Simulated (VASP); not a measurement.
# CaV2 (Fm-3m) in VASP: relaxation of cell and atoms with PBE

Aim: the relaxation of cell and atoms of CaV2 with PBE.

Everything below comes from runs of VASP 6.6.1. Logs are shortened: lines on timing, memory, paths and dates and some standing lists are left out, and cuts for length are marked.

## 1. The cell of the first run

It takes space group Fm-3m (No. 225, cubic). The conventional cell has a = 5.958 Å, b = 5.958 Å, c = 5.958 Å, α = 90.00°, β = 90.00°, γ = 90.00°. Within 3.4 Å of Ca (site symmetry m-3m) lie 8 V at 2.58 Å. Within 3.4 Å of V (site symmetry -43m) lie 4 Ca at 2.58 Å and 6 V at 2.98 Å.

## 2. Relaxation of cell and atoms, PBE, collinear spin, ferromagnetic start

The input, INCAR:

```
PREC     = Accurate       # precision mode
ENCUT    = 600            # plane-wave cutoff, eV
EDIFF    = 1E-7           # SCF threshold, eV
ISMEAR   = 0              # smearing method
SIGMA    = 0.1            # smearing width, eV
LREAL    = False          # projectors in reciprocal space
LASPH    = True           # aspherical terms in the spheres
NELM     = 150            # most SCF steps
ALGO     = Normal         # electronic algorithm
ISIF     = 3              # what is computed and relaxed
LWAVE    = False          # write WAVECAR
LCHARG   = False          # write CHGCAR
ISPIN    = 2              # spin polarisation
MAGMOM   = 0.15 0.93 0.93 # initial moments
LORBIT   = 11             # projections on sites
LMAXMIX  = 4              # l up to which the mixer works
GGA      = PE             # functional
IBRION   = 2              # ionic algorithm
NSW      = 90             # ionic steps
EDIFFG   = -0.04          # ionic threshold
```

The input, KPOINTS:

```
regular mesh
0
Gamma
  6 6 6
```

The input, POSCAR:

```
CaV2
1.0
    0.0000000000      2.9790347585      2.9790347585
    2.9790347585      0.0000000000      2.9790347585
    2.9790347585      2.9790347585      0.0000000000
Ca V
1 2
Direct
    0.0000000000      0.0000000000      0.0000000000
    0.2500000000      0.2500000000      0.2500000000
    0.7500000000      0.7500000000      0.7500000000
```

Potentials or basis: VASP PAW PBE potentials, release 64 (Ca_sv, V_sv).

Run with:

```sh
cat potpaw_PBE.64/Ca_sv/POTCAR potpaw_PBE.64/V_sv/POTCAR > POTCAR
mpirun -np 1 vasp_std > vasp.out
```

OUTCAR:

```text
PREC = Accurate
   ENCUT = 600
   EDIFF = 1E-7
   ISMEAR = 0
   LREAL = False
   LASPH = True
   NELM = 150
   ISIF = 3
   ISPIN = 2
   LORBIT = 11
   GGA = PE
   IBRION = 2
   NSW = 90
   EDIFFG = -0.04

 ion  position               nearest neighbor table
   1  0.000  0.000  0.000-   3 2.58   3 2.58   3 2.58   2 2.58   3 2.58   2 2.58   2 2.58   2 2.58

   2  0.250  0.250  0.250-   1 2.58   1 2.58   1 2.58   1 2.58
   3  0.750  0.750  0.750-   1 2.58   1 2.58   1 2.58   1 2.58

  LATTYP: Found a face centered cubic cell.
 ALAT       =     5.9580695170

  Lattice vectors:

 A1 = (   0.0000000000,   2.9790347585,   2.9790347585)
 A2 = (   2.9790347585,   0.0000000000,   2.9790347585)
 A3 = (   2.9790347585,   2.9790347585,   0.0000000000)

Analysis of symmetry for initial positions (statically):
=====================================================================
 Subroutine PRICEL returns:
 Original cell was already a primitive cell.

 Routine SETGRP: Setting up the symmetry group for a
 face centered cubic supercell.

 Subroutine GETGRP returns: Found 48 space group operations
 (whereof 48 operations were pure point group operations)
 out of a pool of 48 trial point group operations.

The static configuration has the point symmetry O_h .

Analysis of symmetry for dynamics (positions and initial velocities):
=====================================================================
 Subroutine PRICEL returns:
 Original cell was already a primitive cell.

 Routine SETGRP: Setting up the symmetry group for a
 face centered cubic supercell.

 Subroutine GETGRP returns: Found 48 space group operations
 (whereof 48 operations were pure point group operations)
 out of a pool of 48 trial point group operations.

The dynamic configuration has the point symmetry O_h .

Analysis of structural, dynamic, and magnetic symmetry:
=====================================================================
 Subroutine PRICEL returns:
 Original cell was already a primitive cell.

 Routine SETGRP: Setting up the symmetry group for a
 face centered cubic supercell.

 Subroutine GETGRP returns: Found 48 space group operations
 (whereof 48 operations were pure point group operations)
 out of a pool of 48 trial point group operations.

The overall configuration has the point symmetry O_h .

 Subroutine INISYM returns: Found 48 space group operations
 (whereof 48 operations are pure point group operations),
 and found     1 'primitive' translations
[... 110 lines left out ...]
  Fermi-wavevector in a.u.,A,eV,Ry     =   1.440202  2.721587 28.220959  2.074182
  Thomas-Fermi vector in A             =   2.558972
   LORBIT       =     11    0 simple, 1 ext, 2 COOP (PROOUT), +10 PAW based schemes
   GGA     = PE    functional components
   LHFCALC =     F    Hartree Fock is set to
   AEXX    =    0.0000 exact exchange contribution
   IVDW    =     0    specifies the selected vdW correction
   LEPSILON=     F    determine dielectric tensor
   LRPA    =     F    only Hartree local field effects (RPA)
 conjugate gradient relaxation of ions
 spin polarized calculation
 Gauss-broadening in eV      SIGMA  =   0.10
  energy-cutoff  :      600.00
  volume of cell :       52.88
 maximum number of plane-waves:      1807
 NGX is ok and might be reduce to    36
   NGX = 17   NGY = 17   NGZ = 17

--------------------------------------- Ionic step        1  -------------------------------------------

 number of electron      35.9999996 magnetization       2.1648496

 Free energy of the ion-electron system (eV)
  ---------------------------------------------------
  ext. energy  EPLUGINS =         0.00000000
  ---------------------------------------------------
  free energy    TOTEN  =       -12.85849634 eV

  energy without entropy =      -12.83302775  energy(sigma->0) =      -12.84576205

------------------------ aborting loop because EDIFF is reached ----------------------------------------

  FORCE on cell =-STRESS in cart. coord.  units (eV):
  Direction    XX          YY          ZZ          XY          YZ          ZX
  --------------------------------------------------------------------------------------
  -------------------------------------------------------------------------------------
  Total        5.0669325      5.0669325      5.0669325      0.0000000     -0.0000000     -0.0000000
  in kB      153.5320297    153.5320297    153.5320297      0.0000000     -0.0000000     -0.0000000
  external PRESSURE =     153.5320297 kB  Pullay stress =       0.0000000 kB
[... 24 lines left out ...]
--------------------------------------- Ionic step        2  -------------------------------------------

 number of electron      36.0000015 magnetization       6.7782699

 E-fermi :   4.8181     XC(G=0): -10.0317

 val. band max:        4.8148928495   @ k =  -0.1667   0.1667   0.0000
 cond. band min:       4.8182122386   @ k =   0.1667   0.1667   0.0000
 fundamental gap:      0.0033193892
 Fermi energy:         4.8181146631

 spin component 1

 k-point     1 :       0.0000    0.0000    0.0000
  band No.  band energies     occupation
      1     -59.8967      1.00000
      2     -59.8787      1.00000
      3     -35.1486      1.00000
      4     -33.8148      1.00000
      5     -33.8148      1.00000
      6     -33.8148      1.00000
[... 897 lines left out ...]
--------------------------------------- Ionic step        4  -------------------------------------------

 number of electron      35.9999979 magnetization       8.2667553

 Free energy of the ion-electron system (eV)
  ---------------------------------------------------
  ext. energy  EPLUGINS =         0.00000000
  ---------------------------------------------------
  free energy    TOTEN  =       -14.15670051 eV

  energy without entropy =      -14.13066859  energy(sigma->0) =      -14.14368455

 E-fermi :   3.2043     XC(G=0):  -8.9178

 val. band max:        3.1825972615   @ k =   0.3333   0.0000   0.0000
 cond. band min:       3.2170666152   @ k =   0.3333   0.0000   0.0000
 fundamental gap:      0.0344693537
 Fermi energy:         3.2043281520

 spin component 1

 k-point     1 :       0.0000    0.0000    0.0000
  band No.  band energies     occupation
      1     -61.5511      1.00000
      2     -61.5462      1.00000
      3     -37.4435      1.00000
      4     -35.4588      1.00000
      5     -35.4588      1.00000
      6     -35.4588      1.00000
[... 854 lines left out ...]
  FREE ENERGIE OF THE ION-ELECTRON SYSTEM (eV)
  ---------------------------------------------------
  free  energy   TOTEN  =       -14.1567005138 eV

  energy  without entropy=      -14.1306685926  energy(sigma->0) =      -14.14368455

 reached required accuracy - stopping structural energy minimisation

 total charge

# of ion       s       p       d       tot
------------------------------------------
    1        2.083   5.843   0.331   8.257
    2        2.264   6.036   3.045  11.345
    3        2.264   6.036   3.045  11.345
--------------------------------------------------
tot          6.611  17.915   6.422  30.948

 magnetization (x)

# of ion       s       p       d       tot
------------------------------------------
    1        0.019   0.044   0.216   0.279
    2        0.047   0.046   2.914   3.007
    3        0.047   0.046   2.914   3.007
--------------------------------------------------
tot          0.114   0.137   6.043   6.294
```

OSZICAR:

```text
N       E                     dE             d eps       ncg     rms          rms(c)
DAV:   1     0.525779443230E+03    0.52578E+03   -0.22860E+04  1472   0.188E+03
DAV:   2     0.595944072201E+01   -0.51982E+03   -0.51549E+03  1479   0.585E+02
[... 103 lines left out ...]
DAV:  14    -0.141566992565E+02   -0.24217E-05   -0.27665E-05  1849   0.669E-03    0.369E-03
DAV:  15    -0.141566995325E+02   -0.27604E-06   -0.44838E-06  1336   0.308E-03    0.161E-03
DAV:  16    -0.141566998945E+02   -0.36194E-06   -0.29564E-06  1075   0.174E-03    0.119E-03
DAV:  17    -0.141567001124E+02   -0.21797E-06   -0.19391E-06  1053   0.152E-03    0.583E-04
DAV:  18    -0.141567003565E+02   -0.24402E-06   -0.23069E-06   855   0.990E-04    0.641E-04
DAV:  19    -0.141567004655E+02   -0.10899E-06   -0.10737E-06   841   0.789E-04    0.549E-04
DAV:  20    -0.141567005138E+02   -0.48393E-07   -0.26883E-07   834   0.121E-03
   4 F= -.14156701E+02 E0= -.14143685E+02  d E =-.129820E+01  mag=     8.2667
```

It took 3.1 min on 1 thread of Intel Xeon 6975P-C (Granite Rapids), shared host; peak memory 0.26 GiB.

Results:

- Free energy: -14.1567 eV
- Relaxed volume: 28.91 Å³/atom
- Relaxed cell: a = 4.969 Å, b = 4.969 Å, c = 4.969 Å, α = 60.00°, β = 60.00°, γ = 60.00°
- Space group after relaxing (to 0.1 Å): Fm-3m (No. 225)
- Energy gained by relaxing: 432.7 meV/atom
- Ionic steps: 4
- Pressure after relaxing: -0.1 GPa
- Net moment: 8.27 μB per cell
- Site moments: Ca +0.28; V +3.01 μB
- Valence electrons inside the program's atomic spheres: Ca 8.26; V 11.35

The path:
```
step  energy change (eV)  largest force (eV/Å)  pressure (GPa)  volume (Å³)
   1              0.0000                0.0000           15.35        52.88
   2             -0.8677                0.0000            7.67        66.88
   3             -1.2226                0.0000           -2.29        96.36
   4             -1.2982                0.0000           -0.05        86.73
```

Final structure:
```
Ca V
1.0
     0.00000    3.51332    3.51332
     3.51332    0.00000    3.51332
     3.51332    3.51332    0.00000
Ca V
1 2
Direct
  0.00000 0.00000 0.00000
  0.25000 0.25000 0.25000
  0.75000 0.75000 0.75000
```

Caveat: the volume moved by over 15 % at a fixed basis, so the end points are rough; the highest band isn't always empty, so the run may have too few bands.

Refining the calculation:

There is a warning in the output of the VASP run above:

```
Your highest band is occupied at some k-points! Unless you are
performing a calculation for an insulator or semiconductor, without
unoccupied bands, you have included TOO FEW BANDS!! Please increase
the parameter NBANDS in file INCAR to ensure that the highest band
is unoccupied at all k-points. It is always recommended to include
a few unoccupied bands to accelerate the convergence of
molecular-dynamics runs (even for insulators or semiconductors),
since the presence of unoccupied bands improves wavefunction
prediction and helps to suppress 'band-crossings'.
```

With 23 bands the highest one wasn't always empty. A run without an empty band can't tell whether further states should be occupied, and if they should, its results are off.

So the calculation was run again with this line in the INCAR, all else as before:

```
NBANDS = 33
```

The warning no longer appears.

|  | first run | second run |
| --- | --- | --- |
| energy per atom, σ → 0 (eV) | -4.7146 | -4.7195 |
| relaxed volume per atom (Å³) | 28.91 | 28.96 |
| relaxed length of the first cell vector (Å) | 4.969 | 4.971 |
| size of the cell's net moment (μB) | 8.27 | 8.39 |

With the change the net moment rises by 0.12 μB and the energy per atom falls by 0.0049 eV. As far as this setting goes, the second run's values are the better ones. But the second run ends far from its input cell, whose plane waves it kept, so it should be relaxed again from there. The other settings and the input cell are as before, and weren't tested.

Both runs used VASP 6.6.1, the later one in a build with local bug fixes that don't change this comparison. The second took 5.2 min on one core of an Intel Xeon Platinum 8259CL, on a shared host.
